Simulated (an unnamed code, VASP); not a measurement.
## One calculation of BeB, two programs

```
CELL_PARAMETERS angstrom
2.38720 0.00000 0.00000
-1.19360 2.06737 0.00000
0.00000 0.00000 9.45343
ATOMIC_POSITIONS crystal
Be 0.00000 0.00000 0.66667
Be 0.00000 0.00000 0.00000
Be 0.00000 0.00000 0.33333
B 0.33333 0.66667 0.83333
B 0.33333 0.66667 0.16667
B 0.66667 0.33333 0.50000
```

Alike in both runs: task relaxation of cell and atoms; functional PBE; k mesh 12 × 12 × 2; occupations gaussian, width 0.1 eV; no spin polarisation.

|  | VASP | unnamed code |
| --- | --- | --- |
| version | VASP 6.6.1 | unnamed code |
| potentials or method | VASP PAW PBE potentials, release 64 (Be, B), cutoff 600 eV | scalar-relativistic, plane waves, PAW |
| valence electrons in the cell | 15 | 15 |

|  | VASP | unnamed code | unnamed code less VASP |
| --- | --- | --- | --- |
| gap on the k mesh at the Fermi level, each at its own relaxed structure (eV) | none | none | - |
| relaxed volume (Å³/atom) | 7.06 | 7.06 | +0.002 |
| relaxed cell length with the largest relative difference (Å) | 2.269 | 2.270 | +0.0007 |

A gap of «none» marks a metal or a gap that the smearing closes.

Noted on VASP's run: too few bands were computed for a metal, which may touch its energy and stress.

How long it took:

|  | VASP | unnamed code |
| --- | --- | --- |
| wall time | not given | 9.7 s |
| run on | 1 core | 1 thread |
| processor | Intel Xeon Platinum 8259CL (Skylake/Cascade Lake) | Intel Xeon Platinum 8488C (Sapphire Rapids) |
| launch command | `mpirun -np 1 vasp_std > vasp.out` | `dft run input.yaml --threads 1 --pin off --max-ram 2048MiB --backend cpu --events-out ev --progress --plain --runs-dir out` |

Each run was timed once on a shared host, so it is rough. The unnamed code's time covers its whole relaxation, of 5 steps. The unnamed code was a development build. These times show the scale of the cost.

A closer look at the VASP input:

The output of the VASP run above holds a warning:

```
Your highest band is occupied at some k-points! Unless you are
performing a calculation for an insulator or semiconductor, without
unoccupied bands, you have included TOO FEW BANDS!! Please increase
the parameter NBANDS in file INCAR to ensure that the highest band
is unoccupied at all k-points. It is always recommended to include
a few unoccupied bands to accelerate the convergence of
molecular-dynamics runs (even for insulators or semiconductors),
since the presence of unoccupied bands improves wavefunction
prediction and helps to suppress 'band-crossings'.
```

With 11 bands the highest one wasn't always empty. A run without an empty band can't tell whether further states should be occupied, and if they should, its results are off.

The run was repeated with this line in the INCAR, all else as before:

```
NBANDS = 17
```

The warning no longer appears.

|  | first run | second run |
| --- | --- | --- |
| relaxed volume per atom (Å³) | 7.06 | 7.06 |
| relaxed length of the first cell vector (Å) | 2.269 | 2.269 |

Here the values hardly move, which could only be known by checking.

Both runs used VASP 6.6.1, the later one in a build with local bug fixes.
